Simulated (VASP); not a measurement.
# GaN (Fm-3m) in VASP: settings compared

GaN is run at these levels: LDA, r2SCAN; tasks: G0W0 quasiparticle levels.

All numbers are computed with VASP 6.6.1; they aren't measurements. Logs are shortened: lines on timing, memory, paths and dates and some standing lists are left out, and cuts for length are marked.

### Step 1. The cell of the first run

Symmetry: Fm-3m, No. 225, cubic system. Conventional cell: a = 4.217 Å, b = 4.217 Å, c = 4.217 Å, α = 90.00°, β = 90.00°, γ = 90.00°. Ga (site symmetry m-3m) has 6 N at 2.11 Å within 2.8 Å. Within 2.8 Å of N (site symmetry m-3m) lie 6 Ga at 2.11 Å.

### Step 2. G0W0 quasiparticle levels, LDA

Contents of POSCAR:

```
GaN
1.0
    0.0000000000      2.1085152350      2.1085152350
    2.1085152350      0.0000000000      2.1085152350
    2.1085152350      2.1085152350      0.0000000000
Ga N
1 1
Direct
    0.0000000000      0.0000000000      0.0000000000
    0.5000000000      0.5000000000      0.5000000000
```

Contents of INCAR.step1:

```
  PREC = Accurate
  ENCUT = 500
  EDIFF = 1E-8
  ISMEAR = 0
  SIGMA = 0.01
  LREAL = F
  LASPH = T
  NELM = 100
  ALGO = Normal
  LWAVE = T
  LCHARG = F
```

Contents of INCAR.step2:

```
  PREC = Accurate
  ENCUT = 500
  EDIFF = 1E-8
  ISMEAR = 0
  SIGMA = 0.01
  LREAL = F
  LASPH = T
  NELM = 1
  ALGO = Exact
  LWAVE = T
  LCHARG = F
  NBANDS = 39
  LOPTICS = T
  ISTART = 1
```

Contents of INCAR.step3:

```
  PREC = Accurate
  ENCUT = 500
  EDIFF = 1E-8
  ISMEAR = 0
  SIGMA = 0.01
  LREAL = F
  LASPH = T
  ALGO = EVGW0
  LWAVE = F
  LCHARG = F
  NELMGW = 1
  NBANDS = 39
  ENCUTGW = 60.0
  NOMEGA = 48
  PRECFOCK = Fast
  ISTART = 1
  NBANDSGW = 17
```

Contents of KPOINTS:

```
regular mesh
0
Gamma
  4 4 4
```

Potentials or basis: VASP PAW LDA potentials, release 64 (Ga_d_GW, N_GW).

Launch:

```sh
$ cat potpaw_LDA.64/Ga_d_GW/POTCAR potpaw_LDA.64/N_GW/POTCAR > POTCAR
$ cp INCAR.step1 INCAR
$ mpirun -np 1 vasp_std > vasp.out
$ cp INCAR.step2 INCAR
$ mpirun -np 1 vasp_std > vasp.out
$ cp INCAR.step3 INCAR
$ mpirun -np 1 vasp_std > vasp.out
```

OUTCAR:

```text
PREC = Accurate
   ENCUT = 500
   EDIFF = 1E-8
   ISMEAR = 0
   LREAL = F
   LASPH = T
   NELMGW = 1
   ENCUTGW = 60.0
   PRECFOCK = Fast
   ISTART = 1

 ion  position               nearest neighbor table
   1  0.000  0.000  0.000-   2 2.11   2 2.11   2 2.11   2 2.11   2 2.11   2 2.11
   2  0.500  0.500  0.500-   1 2.11   1 2.11   1 2.11   1 2.11   1 2.11   1 2.11

  LATTYP: Found a face centered cubic cell.
 ALAT       =     4.2170304700

  Lattice vectors:

 A1 = (   0.0000000000,   2.1085152350,   2.1085152350)
 A2 = (   2.1085152350,   0.0000000000,   2.1085152350)
 A3 = (   2.1085152350,   2.1085152350,   0.0000000000)

Analysis of symmetry for initial positions (statically):
=====================================================================
 Subroutine PRICEL returns:
 Original cell was already a primitive cell.

 Routine SETGRP: Setting up the symmetry group for a
 face centered cubic supercell.

 Subroutine GETGRP returns: Found 48 space group operations
 (whereof 48 operations were pure point group operations)
 out of a pool of 48 trial point group operations.

The static configuration has the point symmetry O_h .

Analysis of symmetry for dynamics (positions and initial velocities):
=====================================================================
 Subroutine PRICEL returns:
 Original cell was already a primitive cell.

 Routine SETGRP: Setting up the symmetry group for a
 face centered cubic supercell.

 Subroutine GETGRP returns: Found 48 space group operations
 (whereof 48 operations were pure point group operations)
 out of a pool of 48 trial point group operations.

The dynamic configuration has the point symmetry O_h .

 Subroutine INISYM returns: Found 48 space group operations
 (whereof 48 operations are pure point group operations),
 and found     1 'primitive' translations

----------------------------------------------------------------------------------------

                                     Primitive cell

  volume of cell :      18.7482

  direct lattice vectors                    reciprocal lattice vectors
     0.000000000  2.108515235  2.108515235    -0.237133691  0.237133691  0.237133691
     2.108515235  0.000000000  2.108515235     0.237133691 -0.237133691  0.237133691
     2.108515235  2.108515235  0.000000000     0.237133691  0.237133691 -0.237133691

  length of vectors
     2.981890842  2.981890842  2.981890842     0.410727601  0.410727601  0.410727601

  position of ions in fractional coordinates (direct lattice)
     0.000000000  0.000000000  0.000000000
     0.500000000  0.500000000  0.500000000

  ion indices of the primitive-cell ions
   primitive index   ion index
                 1           1
                 2           2

----------------------------------------------------------------------------------------

 KPOINTS: regular mesh

Automatic generation of k-mesh.
 Grid dimensions read from file:
 generate k-points for:    4    4    4

 Generating k-lattice:

  Cartesian coordinates                     Fractional coordinates (reciprocal lattice)
    -0.059283423  0.059283423  0.059283423     0.250000000  0.000000000  0.000000000
     0.059283423 -0.059283423  0.059283423     0.000000000  0.250000000  0.000000000
     0.059283423  0.059283423 -0.059283423     0.000000000  0.000000000  0.250000000

  Length of vectors
     0.102681900  0.102681900  0.102681900

  Shift w.r.t. Gamma in fractional coordinates (k-lattice)
     0.000000000  0.000000000  0.000000000

 Subroutine IBZKPT returns following result:
 ===========================================

 Found      8 irreducible k-points:

 Following reciprocal coordinates:
            Coordinates               Weight
  0.000000  0.000000  0.000000      1.000000
  0.250000  0.000000  0.000000      8.000000
  0.500000  0.000000  0.000000      4.000000
  0.250000  0.250000  0.000000      6.000000
  0.500000  0.250000  0.000000     24.000000
 -0.250000  0.250000  0.000000     12.000000
  0.500000  0.500000  0.000000      3.000000
 -0.250000  0.500000  0.250000      6.000000
   k-points           NKPTS =      8   k-points in BZ     NKDIM =     64   number of bands    NBANDS=     39
   number of dos      NEDOS =    301   number of ions     NIONS =      2
   total plane-waves  NPLWV =  13824
   dimension x,y,z NGX =    24 NGY =   24 NGZ =   24
   dimension x,y,z NGXF=    48 NGYF=   48 NGZF=   48
   ions per type =               1   1
   NGX,Y,Z   is equivalent  to a cutoff of  13.38, 13.38, 13.38 a.u.
   NGXF,Y,Z  is equivalent  to a cutoff of  26.76, 26.76, 26.76 a.u.
 SYSTEM =  unknown system
   PREC   = accura    normal or accurate (medium, high low for compatibility)
   ISTART =      1    job   : 0-new  1-cont  2-samecut
   ICHARG =      0    charge: 1-file 2-atom 10-const
   ISPIN  =      1    spin polarized calculation?
   LNONCOLLINEAR =      F non collinear calculations
   LSORBIT =      F    spin-orbit coupling
   LASPH  =      T    aspherical Exc in radial PAW
   ENCUT  =  500.0 eV  36.75 Ry    6.06 a.u.   5.44  5.44  5.44*2*pi/ulx,y,z
   NELM   =     60;   NELMIN=  2; NELMDL=  0     # of ELM steps
   EDIFF  = 0.1E-07   stopping-criterion for ELM
   LREAL  =      F    real-space projection
   EDIFFG = 0.1E-06   stopping-criterion for IOM
   NSW    =      0    number of steps for IOM
   IBRION =     -1    ionic relax: 0-MD 1-quasi-New 2-CG
   NFREE  =      0    steps in history (QN), initial steepest desc. (CG)
   ISIF   =      0    stress and relaxation
   ISYM   =      3    0-nonsym 1-usesym 2-fastsym
   POTIM  = 0.5000    time-step for ionic-motion
   TEBEG  =    0.0;   TEEND  =   0.0 temperature during run
   PSTRESS=    0.0 pullay stress
   NELECT =      18.0000    total number of electrons
   NUPDOWN=      -1.0000    fix difference up-down
   EMIN   =  10.00;   EMAX   =-10.00  energy-range for DOS
   EFERMI =   0.00;   METHOD = LEGACY
   ISMEAR =     0;   SIGMA  =   0.01  broadening in eV -4-tet -1-fermi 0-gaus
   EFERMI_NEDOS =   21; number of points for ismear=-14 and -15
   IALGO  =     38    algorithm
   IMIX   =      4    mixing-type and parameters
     AMIX     =   0.40;   BMIX     =  1.00
     AMIX_MAG =   1.60;   BMIX_MAG =  1.00
  volume/ion in A,a.u.               =       9.37        63.26
  Fermi-wavevector in a.u.,A,eV,Ry     =   1.615024  3.051952 35.488101  2.608302
  Thomas-Fermi vector in A             =   2.709838
   LORBIT       =      0    0 simple, 1 ext, 2 COOP (PROOUT), +10 PAW based schemes
   GGA     = CA    functional components
   LHFCALC =     T    Hartree Fock is set to
   PRECFOCK=fast      Normal, Fast or Accurate (Low or Medium for compatibility)
   ENCUT4O =  -1.0   cutoff for four orbital integrals eV
   NKREDX  =     1    reduce k-point grid by
   NKREDY  =     1    reduce k-point grid by
   NKREDZ  =     1    reduce k-point grid by
   AEXX    =    1.0000 exact exchange contribution
   HFSCREEN=    0.0000 screening length (either q_TF or 0.3 A-1)
   HFSCREENC=   0.0000 screening length for correlation (either q_TF or 0.3 A-1)
   ENCUTFOCK=  -1.0 apply spherical cutoff to Coloumb kernel
   IVDW    =     0    specifies the selected vdW correction
   LEPSILON=     F    determine dielectric tensor
   LRPA    =     F    only Hartree local field effects (RPA)
   LRPAFORCE           =     F    calculate RPA forces
   ENCUTGW             =  60.0    cutoff for response function in eV
   ENCUTGWSOFT         =  48.0    soft cutoff for Coulomb kernel in GW response function in eV
   ENCUTLF             =  -1.0    cutoff for local field effects
   NELMGW              =     1    number of iterations in solving QP/BSE equation
   NELMHF              =     1    number of iterations in the inner HF iteration
   NKREDLFX            =     1    NKREDLFY  =   1   NKREDLFZ  =   1
 non-spin polarized calculation
 Gauss-broadening in eV      SIGMA  =   0.01
  energy-cutoff  :      500.00
  volume of cell :       18.75
 maximum number of plane-waves:       531
 NGX is ok and might be reduce to    24
  NGX = 12; NGY = 12; NGZ = 12
   NGX = 11   NGY = 11   NGZ = 11
 maximum number of plane-waves:        22
 NGX is ok and might be reduce to    10

 QP shifts <psi_nk| G(iteration)W_0 |psi_nk>: iteration 1
 for sc-GW calculations column KS-energies equals QP-energies in previous step
 and V_xc(KS)=  KS-energies - (<T + V_ion + V_H > + <T+V_H+V_ion>^1  + <V_x>^1)

 k-point   1 :       0.0000    0.0000    0.0000
  band No.  KS-energies  QP-energies   sigma(KS)   V_xc(KS)     V^pw_x(r,r')   Z            occupation Imag(sigma)

      1      -9.6906     -10.3431     -15.4685     -14.5559     -24.1874       0.7150       2.0000       1.4166
      2      -6.6885     -10.3435     -26.7776     -21.8099     -34.9189       0.7357       2.0000       0.2472
      3      -6.6885     -10.3435     -26.7776     -21.8099     -34.9189       0.7357       2.0000       0.2472
      4      -6.6885     -10.3435     -26.7776     -21.8099     -34.9189       0.7357       2.0000       0.2472
      5      -6.5873     -10.3783     -27.1459     -22.0059     -35.4103       0.7376       2.0000       0.3032
      6      -6.5873     -10.3783     -27.1459     -22.0059     -35.4103       0.7376       2.0000       0.3032
[... 9 lines left out ...]
     16      23.1315      24.7037     -11.3400     -13.3847      -4.5569       0.7689       0.0000      -0.5798
     17      23.5301      24.2146      -8.9179      -9.7880      -2.5508       0.7867       0.0000      -0.3662

 k-point   2 :       0.2500    0.0000    0.0000
  band No.  KS-energies  QP-energies   sigma(KS)   V_xc(KS)     V^pw_x(r,r')   Z            occupation Imag(sigma)

      1      -8.5008      -9.1424     -15.8400     -14.9300     -24.3365       0.7051       2.0000       1.2619
      2      -6.7289     -10.4015     -26.7944     -21.7980     -35.0467       0.7351       2.0000       0.2977
      3      -6.7289     -10.4015     -26.7944     -21.7980     -35.0467       0.7351       2.0000       0.2977
      4      -6.7222     -10.3062     -26.5118     -21.6373     -34.6558       0.7353       2.0000       0.2675
      5      -6.5572     -10.2868     -27.0388     -21.9845     -35.2284       0.7379       2.0000       0.2647
      6      -6.5572     -10.2868     -27.0388     -21.9845     -35.2284       0.7379       2.0000       0.2647
[... 9 lines left out ...]
     16      25.1938      26.2528     -11.5519     -12.8804      -5.5522       0.7972       0.0000      -0.4657
     17      32.1466      33.3373     -10.1307     -11.6045      -3.2319       0.8079       0.0000      -1.0100

 k-point   3 :       0.5000    0.0000    0.0000
  band No.  KS-energies  QP-energies   sigma(KS)   V_xc(KS)     V^pw_x(r,r')   Z            occupation Imag(sigma)
[... 85 lines left out ...]
      1      -8.2648     -10.6066     -22.5624     -19.2497     -31.3520       0.7069       2.0000       0.6591
      2      -6.8735     -10.4479     -26.4040     -21.5319     -34.5272       0.7336       2.0000       0.2556
      3      -6.4735     -10.2879     -27.2984     -22.1249     -35.5690       0.7373       2.0000       0.3011
      4      -6.3999     -10.1321     -27.1918     -22.1348     -35.3437       0.7380       2.0000       0.2418
      5      -6.3999     -10.1321     -27.1918     -22.1348     -35.3437       0.7380       2.0000       0.2418
      6      -3.3303      -5.3322     -22.3633     -19.6756     -30.0208       0.7449       2.0000       0.5440
[... 9 lines left out ...]
     16      34.8558      36.6317     -12.9816     -15.0768      -6.6107       0.8476       0.0000      -1.2871
     17      36.7943      38.4169      -9.4185     -11.4078      -2.7111       0.8157       0.0000      -1.1044

 k-point   8 :      -0.2500    0.5000    0.2500
  band No.  KS-energies  QP-energies   sigma(KS)   V_xc(KS)     V^pw_x(r,r')   Z            occupation Imag(sigma)

      1      -7.9359     -10.4245     -23.0601     -19.5682     -31.7700       0.7127       2.0000       0.6168
      2      -6.6806     -10.2977     -26.6281     -21.7129     -34.7599       0.7359       2.0000       0.2578
      3      -6.6806     -10.2977     -26.6281     -21.7129     -34.7599       0.7359       2.0000       0.2578
      4      -6.6596     -10.3509     -26.8884     -21.8636     -35.2012       0.7346       2.0000       0.3245
      5      -6.3998     -10.1338     -27.1929     -22.1350     -35.3457       0.7383       2.0000       0.2413
      6      -3.5365      -5.4263     -22.0669     -19.5154     -29.8414       0.7407       2.0000       0.5702
[... 9 lines left out ...]
     16      34.7766      36.5398     -12.7274     -14.8060      -5.9374       0.8483       0.0000      -1.4997
     17      37.1124      39.1988     -12.3070     -14.8254      -4.6706       0.8285       0.0000      -1.8964
```

It took 16 s on 1 thread of Intel Xeon 6975P-C (Granite Rapids), shared host; peak memory 0.17 GiB.

What came out:

```
Band gap on the k mesh, mean-field level : 0.54 eV, indirect (least direct gap 2.88 eV)
Quasiparticle gap                        : 1.60 eV
Least direct quasiparticle gap           : 3.54 eV
```

Caveat: the k points lie up to 0.65 Å⁻¹ apart; screening cutoff and mesh are small and nothing is extrapolated, so the quasiparticle values aren't converged. A k mesh can miss the band edges.

(Part 1 of 2 ends here.)

Refining the calculation:

The output of one of the VASP runs behind these results (GaN, GW on LDA, 4×4×4 mesh) holds a warning:

```
Automatic setting of frequency mesh for GW failed. Frequency mesh
properly not suitable for determining QP energies. Consider
increasing number of kpoints.
```

The frequency grid, with NOMEGA = 48 and OMEGAMAX left to VASP, is too coarse for a Kohn–Sham gap of 0.54 eV. The warning speaks of k-points, but it appears when OMEGAMAX/NOMEGA is more than about half the Kohn–Sham gap, and a denser frequency grid ends it on the same k mesh.

The run was repeated with these lines in the INCAR, all else as before:

```
NOMEGA = 128
OMEGAMAX = 30
```

The warning no longer appears. A third run, with NOMEGA = 224, tests whether that is enough.

|  | first run | second run | third run |
| --- | --- | --- | --- |
| quasiparticle gap (eV) | 1.60 | 1.60 | 1.58 |
| least direct quasiparticle gap (eV) | 3.54 | 3.51 | 3.52 |

Here the coarse grid did little harm: the three values of the gap lie within 0.02 eV, and those of the direct gap within 0.03 eV. That could only be known by checking. The k mesh, the bands and the response cutoff are unchanged, so this says nothing about their convergence.

All runs used VASP 6.6.1, the later ones in a build with local bug fixes that don't change this comparison. The second took 31 s on one core of an Intel Xeon Platinum 8375C, on a shared host.
